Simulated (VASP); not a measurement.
Set up this calculation in VASP 6.6.1, as the native input.

```
Task                   : dielectric tensor
Functional             : r2SCAN
Potentials or basis    : VASP PAW PBE potentials, release 64 (Cd, Se)
Cutoff                 : 520 eV
k mesh                 : 6 × 6 × 6
Occupations            : gaussian, width 0.01 eV
Spin                   : no spin polarisation
Dipole correction      : no
Further INCAR settings : ALGO = Normal; EDIFF = 1e-08
```

The structure of CdSe lies in POSCAR:

```
CdSe
1.0
    0.0000000000      3.0678016992      3.0678016992
    3.0678016992      0.0000000000      3.0678016992
    3.0678016992      3.0678016992      0.0000000000
Cd Se
1 1
Direct
    0.0000000000      0.0000000000      0.0000000000
    0.7500000000      0.7500000000      0.7500000000
```

One way to write it, as run:

INCAR

```
SYSTEM = CdSe
PREC     = Accurate       ! precision mode
ENCUT    = 520            ! plane-wave cutoff, eV
EDIFF    = 1E-8           ! SCF threshold, eV
ISMEAR   = 0              ! smearing method
SIGMA    = 0.01           ! smearing width, eV
LREAL    = .False.        ! projectors in reciprocal space
LASPH    = .True.         ! aspherical terms in the spheres
NELM     = 80             ! most SCF steps
ALGO     = Normal         ! electronic algorithm
ISIF     = 2              ! what is computed and relaxed
LWAVE    = .False.        ! write WAVECAR
LCHARG   = .False.        ! write CHGCAR
METAGGA  = R2SCAN         ! meta-GGA
LMIXTAU  = .True.       
LCALCEPS = .True.
```

KPOINTS

```
Automatic mesh
0
Gamma
  6 6 6
  0 0 0
```

Potentials or basis: VASP PAW PBE potentials, release 64 (Cd, Se).

The run is started by

```sh
$ cat potpaw_PBE.64/Cd/POTCAR potpaw_PBE.64/Se/POTCAR > POTCAR
$ mpirun -np 1 vasp_std > vasp.out
```

It gave:

```
Band gap on the k mesh                  : 1.03 eV
Electronic dielectric tensor (diagonal) : 6.37
Born charges (mean of the diagonal)     : Cd +2.26; Se -2.26 e
```

Wall time 45 min on 1 thread of Intel Xeon 8259CL, with other jobs on the host, peak memory 0.38 GiB.

Refining the calculation:

The output of the VASP run above holds a warning:

```
One or more components of EFIELD_PEAD are too large for comfort. In
all probability, you are too near to the onset of Zener tunneling.
Possible SOLUTIONS:
) Choose a smaller electric field.
) Use a less dense grid of k-points.
```

The finite field is too strong for this gap and k mesh. Near the onset of Zener tunnelling the polarised state is no longer stable, and the response needn't be linear. A weaker field also needs a tight EDIFF, as the signal shrinks with it.

So the calculation was run again with this line in the INCAR, all else as before:

```
EFIELD_PEAD = 0.002 0.002 0.002
```

The warning no longer appears.

|  | first run | second run |
| --- | --- | --- |
| electronic dielectric constant, mean of the diagonal | 6.37 | 6.29 |
| largest Born charge in size, mean of the diagonal (e) | 2.26 | 2.25 |

With the change the dielectric constant falls by 0.08 (1.3 %). The weaker field's signal is nearer the noise of the electronic convergence, so the difference is a guide to the uncertainty rather than a correction.

Both runs used VASP 6.6.1, the later one in a build with local bug fixes that don't change this comparison. The second took 13 min on one core of an Intel Xeon 6975P-C, on a shared host.
